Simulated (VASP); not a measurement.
Here is a VASP 6.6.1 calculation.

Contents of INCAR:

```
SYSTEM = EuZn
  PREC = Accurate
  ENCUT = 600
  EDIFF = 1E-6
  ISMEAR = -1
  SIGMA = 0.1
  LREAL = .FALSE.
  LASPH = .TRUE.
  NELM = 200
  ALGO = Normal
  ISIF = 2
  LWAVE = .FALSE.
  LCHARG = .TRUE.
  ISPIN = 2
  MAGMOM = 4.9 4.9 4.9 4.9 0 0 0 0
  LORBIT = 11
  LMAXMIX = 6
  GGA = PS
  IVDW = 13
  LELF = .TRUE.
  LVHAR = .TRUE.
  NBANDS = 72
  GGA_COMPAT = .FALSE.
```

File KPOINTS:

```
regular mesh
0
G
  2 2 4
  0 0 0
```

POSCAR

```
EuZn
1.0
    7.6160000000      0.0000000000      0.0000000000
    0.0000000000      7.6160000000      0.0000000000
    0.0000000000      0.0000000000      3.8080000000
Eu Zn
4 4
Direct
    0.0000000000      0.0000000000      0.0000000000
    0.0000000000      0.5000000000      0.0000000000
    0.5000000000      0.0000000000      0.0000000000
    0.5000000000      0.5000000000      0.0000000000
    0.2500000000      0.2500000000      0.5000000000
    0.2500000000      0.7500000000      0.5000000000
    0.7500000000      0.2500000000      0.5000000000
    0.7500000000      0.7500000000      0.5000000000
```

Potentials or basis: VASP PAW PBE potentials, release 64 (Eu, Zn).

Run with:

```sh
$ cat potpaw_PBE.64/Eu/POTCAR potpaw_PBE.64/Zn/POTCAR > POTCAR
$ mpirun -np 1 vasp_std > vasp.out
```

Q: What does it give for the net moment?

A: 27.09 μB per cell.

Q: Estimate the pressure.

A: -5.2 GPa.

Q: Predict the dispersion energy per atom.

A: -0.133 eV.

Q: What does it give for the site moments?

A: Eu +6.51; Zn -0.02 μB.

Caveat: the k points lie up to 0.41 Å⁻¹ apart; the highest band isn't always empty, so the run may have too few bands; the PAW data sets were made with another functional, which shifts forces and pressure a little. The state reached can hang on the start; a lower one may exist.

Timing: the PBEsol+D4 single point behind this (8 atoms in its input) took 38 min of wall time on one MPI rank of Intel Xeon Platinum 8259CL (Skylake/Cascade Lake). The host was shared with other jobs.

Checking the settings:

There is a warning in the output of the VASP run above:

```
Your highest band is occupied at some k-points! Unless you are
performing a calculation for an insulator or semiconductor, without
unoccupied bands, you have included TOO FEW BANDS!! Please increase
the parameter NBANDS in file INCAR to ensure that the highest band
is unoccupied at all k-points. It is always recommended to include
a few unoccupied bands to accelerate the convergence of
molecular-dynamics runs (even for insulators or semiconductors),
since the presence of unoccupied bands improves wavefunction
prediction and helps to suppress 'band-crossings'.
```

With 72 bands the highest one wasn't always empty. A run without an empty band can't tell whether further states should be occupied, and if they should, its results are off.

So the calculation was run again with this line in the INCAR, and nothing else changed:

```
NBANDS = 101
```

The warning no longer appears.

|  | first run | second run |
| --- | --- | --- |
| energy per atom, σ → 0 (eV) | -6.9473 | -6.9676 |
| size of the cell's net moment (μB) | 27.09 | 28.65 |

With the change the net moment rises by 1.56 μB and the energy per atom falls by 0.0203 eV. As far as this setting goes, the second run's values are the better ones. The other settings and the input cell are as before, and weren't tested.

Both runs used VASP 6.6.1, the later one in a build with local bug fixes that don't change this comparison. The second took 13 min on one core of an Intel Xeon 6975P-C, on a shared host.
